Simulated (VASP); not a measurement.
SnC2:

```
Sn C
1.0
     4.01892    0.00000    0.00000
    -2.00946    3.48048    0.00000
     0.00000    0.00000    8.08888
Sn C
2 4
Direct
  0.00000 0.00000 0.00000
  0.00000 0.00000 0.50000
  0.33333 0.66667 0.02916
  0.66667 0.33333 0.52916
  0.66667 0.33333 0.97084
  0.33333 0.66667 0.47084
```

The cell was generated, and may not be a known phase.

* Program: VASP 6.6.1
* Task: relaxation of cell and atoms
* Functional: PBE
* Potentials or basis: VASP PAW PBE potentials, release 64 (Sn_d, C)
* Cutoff: 600 eV
* k mesh: 5 × 5 × 2
* Occupations: gaussian, width 0.2 eV
* Spin: no spin polarisation

At the start: pressure -0.7 GPa; volume 18.86 Å³/atom.

Question: How do energy, volume and symmetry change on relaxing?

Answer: Over 5 steps the energy falls by 2.7 meV/atom and the volume is 18.62 Å³/atom (-1.3 %); space group P6_3/mmc (No. 194, to 0.1 Å) before and after.

Step by step:
```csv
step,energy change (eV),largest force (eV/Å),pressure (GPa),volume (Å³)
1,0.0000,0.1316,-0.72,113.15
2,-0.0049,0.1112,0.32,111.77
3,-0.0050,0.1132,0.22,111.90
4,-0.0084,0.1029,0.23,111.85
5,-0.0163,0.0706,0.20,111.71
```

Final structure:
```
Sn C
1.0
     4.00470    0.00000    0.00000
    -2.00235    3.46817    0.00000
     0.00000    0.00000    8.04290
Sn C
2 4
Direct
  0.00000 0.00000 0.00000
  0.00000 0.00000 0.50000
  0.33333 0.66667 0.02473
  0.66667 0.33333 0.52473
  0.66667 0.33333 0.97527
  0.33333 0.66667 0.47527
```

Caveat: the k points lie up to 0.39 Å⁻¹ apart in the final cell; the highest band isn't always empty, so the run may have too few bands; the relaxation stopped at a loose force limit of 0.08 eV/Å, so its end isn't a converged minimum.

Cost: the PBE cell relaxation behind this (6 atoms in its input) needed 64 s (wall time) on one MPI rank of Intel Xeon 6975P-C (Granite Rapids). Launch command: `mpirun -np 1 vasp_std > vasp.out`. The host was shared with other jobs.

Refining the calculation:

The output of the VASP run above holds a warning:

```
Your highest band is occupied at some k-points! Unless you are
performing a calculation for an insulator or semiconductor, without
unoccupied bands, you have included TOO FEW BANDS!! Please increase
the parameter NBANDS in file INCAR to ensure that the highest band
is unoccupied at all k-points. It is always recommended to include
a few unoccupied bands to accelerate the convergence of
molecular-dynamics runs (even for insulators or semiconductors),
since the presence of unoccupied bands improves wavefunction
prediction and helps to suppress 'band-crossings'.
```

With 26 bands the highest one wasn't always empty. A run without an empty band can't tell whether further states should be occupied, and if they should, its results are off.

The run was repeated with this line in the INCAR, and nothing else changed:

```
NBANDS = 37
```

The warning no longer appears.

|  | first run | second run |
| --- | --- | --- |
| relaxed volume per atom (Å³) | 18.62 | 18.62 |
| relaxed length of the first cell vector (Å) | 4.005 | 4.005 |
| relaxed length of the third cell vector (Å) | 8.043 | 8.043 |

Here the values hardly move, which could only be known by checking.

Both runs used VASP 6.6.1, the later one in a build with local bug fixes. The second took 151 s on one core of an Intel Xeon Platinum 8375C, on a shared host.
